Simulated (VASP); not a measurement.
Wanted: the native input for a VASP 6.6.1 run.

```yaml
Task: evGW0 quasiparticle levels
Functional: PBE
Potentials_or_basis: VASP PAW PBE potentials, release 64 (Cd_GW, S_GW)
Cutoff: 500 eV
k_mesh: 4 × 4 × 4
Occupations: gaussian, width 0.01 eV
Spin: no spin polarisation
Cutoff_of_the_response_function: 200
Frequency_points: 48
Empty_bands: 268
GW_scheme: evGW0
GW_iterations: 4
Further_INCAR_settings: ALGO = EVGW0; EDIFF = 1e-08; NBANDS = 277
```

Crystal: CdS.

```
CELL_PARAMETERS angstrom
0.00000 2.75324 2.75324
2.75324 0.00000 2.75324
2.75324 2.75324 0.00000
ATOMIC_POSITIONS crystal
Cd 0.00000 0.00000 0.00000
S 0.50000 0.50000 0.50000
```

Measurements of this composition are mostly on another form, of space group No. 186.

One way to write it, as run:

POSCAR

```
CdS
1.0
    0.0000000000      2.7532440000      2.7532440000
    2.7532440000      0.0000000000      2.7532440000
    2.7532440000      2.7532440000      0.0000000000
Cd S
1 1
Direct
    0.0000000000      0.0000000000      0.0000000000
    0.5000000000      0.5000000000      0.5000000000
```

INCAR.step1

```
ALGO     = Normal         # electronic algorithm
EDIFF    = 1E-8           # SCF threshold, eV
ENCUT    = 500            # plane-wave cutoff, eV
GGA      = PE             # functional
ISMEAR   = 0              # smearing method
LASPH    = True           # aspherical terms in the spheres
LCHARG   = False          # write CHGCAR
LREAL    = False          # projectors in reciprocal space
LWAVE    = True           # write WAVECAR
NELM     = 100            # most SCF steps
PREC     = Accurate       # precision mode
SIGMA    = 0.01           # smearing width, eV
```

INCAR.step2

```
ALGO     = Exact          # electronic algorithm
EDIFF    = 1E-8           # SCF threshold, eV
ENCUT    = 500            # plane-wave cutoff, eV
GGA      = PE             # functional
ISMEAR   = 0              # smearing method
ISTART   = 1            
LASPH    = True           # aspherical terms in the spheres
LCHARG   = False          # write CHGCAR
LOPTICS  = True           # frequency-dependent dielectric function
LREAL    = False          # projectors in reciprocal space
LWAVE    = True           # write WAVECAR
NBANDS   = 277            # bands
NELM     = 1              # most SCF steps
PREC     = Accurate       # precision mode
SIGMA    = 0.01           # smearing width, eV
```

INCAR.step3

```
ALGO     = EVGW0          # electronic algorithm
EDIFF    = 1E-8           # SCF threshold, eV
ENCUT    = 500            # plane-wave cutoff, eV
ENCUTGW  = 200            # cutoff of the response function
GGA      = PE             # functional
ISMEAR   = 0              # smearing method
ISTART   = 1            
LASPH    = True           # aspherical terms in the spheres
LCHARG   = False          # write CHGCAR
LREAL    = False          # projectors in reciprocal space
LWAVE    = False          # write WAVECAR
NBANDS   = 277            # bands
NBANDSGW = 17           
NELMGW   = 4            
NOMEGA   = 48             # frequency points
PREC     = Accurate       # precision mode
PRECFOCK = Fast         
SIGMA    = 0.01           # smearing width, eV
```

KPOINTS

```
k-points
0
Gamma
  4 4 4
```

Potentials or basis: VASP PAW PBE potentials, release 64 (Cd_GW, S_GW).

Command:

```bash
$ cat potpaw_PBE.64/Cd_GW/POTCAR potpaw_PBE.64/S_GW/POTCAR > POTCAR
$ cp INCAR.step1 INCAR
$ mpirun -np 1 vasp_std > vasp.out
$ cp INCAR.step2 INCAR
$ mpirun -np 1 vasp_std > vasp.out
$ cp INCAR.step3 INCAR
$ mpirun -np 1 vasp_std > vasp.out
```

It gave:

```json
{"Band gap on the k mesh, mean-field level": "0.21 eV, indirect (least direct gap 1.52 eV)", "Quasiparticle gap": "0.95 eV", "Least direct quasiparticle gap": "2.25 eV"}
```

Caveat: the k mesh is coarse (spacing up to 0.49 Å⁻¹), so the values aren't converged; screening cutoff and mesh are small and nothing is extrapolated, so the quasiparticle values aren't converged.

It took 21 min on 1 thread of Intel(R) Xeon(R) Platinum 8488C (Sapphire Rapids), with other jobs on the host, peak memory 0.63 GiB.

A closer look at the VASP input:

The output of the VASP run above holds a warning:

```
Automatic setting of frequency mesh for GW failed. Frequency mesh
properly not suitable for determining QP energies. Consider
increasing number of kpoints.
```

The frequency grid, with NOMEGA = 48 and OMEGAMAX left to VASP, is too coarse for a Kohn–Sham gap of 0.21 eV. The warning speaks of k-points, but it appears when OMEGAMAX/NOMEGA is more than about half the Kohn–Sham gap, and a denser frequency grid ends it on the same k mesh.

The run was repeated with these lines in the INCAR, all else as before:

```
NOMEGA = 320
OMEGAMAX = 30
```

The warning no longer appears. A third run, with NOMEGA = 480, tests whether that is enough.

|  | first run | second run | third run |
| --- | --- | --- | --- |
| quasiparticle gap (eV) | 0.95 | 0.99 | 0.98 |
| least direct quasiparticle gap (eV) | 2.25 | 2.27 | 2.25 |

Here the coarse grid did little harm: the three values of the gap lie within 0.04 eV, and those of the direct gap within 0.02 eV. That could only be known by checking. The k mesh, the bands and the response cutoff are unchanged, so this says nothing about their convergence.

All runs used VASP 6.6.1, the later ones in a build with local bug fixes that don't change this comparison. The second took 27 min on one core of an Intel Xeon 6975P-C, on a shared host.
